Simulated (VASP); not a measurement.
Runs of VASP 6.6.1 on MgO. The structure is that of space group Immm (No. 71), or close to it. The cells are those of the table. 

```tsv
potentials or basis	cell	cutoff (eV)	second run	gap on the mesh (eV)	pressure (GPa)
VASP PAW LDA potentials, release 64 (Mg, O)	a = 3.021, b = 3.021, c = 2.869 Å, angles 61.7, 61.7, 63.3°, 2 atoms	520	-	3.77	-12.8
VASP PAW LDA potentials, release 64 (Mg_sv, O)	a = 3.021, b = 3.021, c = 2.869 Å, angles 61.7, 61.7, 63.3°, 2 atoms	600	valence_matched	3.80	-11.0
VASP PAW LDA potentials, release 64 (Mg_sv, O)	a = 3.021, b = 3.021, c = 3.152 Å, angles 58.6, 58.6, 57.1°, 2 atoms	600	valence_matched	(b)	-11.1
VASP PAW LDA potentials, release 64 (Mg, O)	a = 3.021, b = 3.021, c = 3.152 Å, angles 58.6, 58.6, 57.1°, 2 atoms	520	-	(a)	-12.9
```

Alike in all rows: task single point; level LDA; no spin polarisation; k mesh 10 × 10 × 10; smearing gaussian 0.05 eV.

Problem. Fill in the values left out.

Solution. (a) 3.85; (b) 3.87.

Caveats: the cutoff is under 1.25 times the usual one of these potentials, so pressure, stress and relaxed cells hold a basis-set (Pulay) error (some runs).

The runs don't all hold the same shells in valence.

A closer look at the VASP input:

There is a fault in the input of some of the VASP runs behind these results. With these potentials the plane-wave cutoff is too low for an accurate stress. An incomplete basis shows most in the stress, where it acts as a false pressure (Pulay stress), and so also in a relaxed cell. The usual choice for stresses is about 1.3 times the largest ENMAX.

The runs in the next table were repeated with the change shown and all else as before. No other runs are compared here.

| run | change | quantity | first run | second run |
| --- | --- | --- | --- | --- |
| MgO, LDA, 10×10×10 mesh, Mg_sv, input cell of 9.72 Å³ per atom | ENCUT 600 → 650 | pressure (GPa) | -11.13 | -11.48 |
| MgO, LDA, 10×10×10 mesh, Mg_sv, input cell of 9.71 Å³ per atom | ENCUT 600 → 650 | pressure (GPa) | -11.02 | -11.37 |

As far as this setting goes, the second runs' values are the better ones. The other settings and the input cells are as before, and weren't tested. What the text above works out from the first values needs another look.

All runs used VASP 6.6.1, the later ones in a build with local bug fixes that don't change this comparison. The second runs took 30 s to 31 s each on one core of an Intel Xeon, on a shared host.

The runs were started with `mpirun -np 1 vasp_std > vasp.out`.
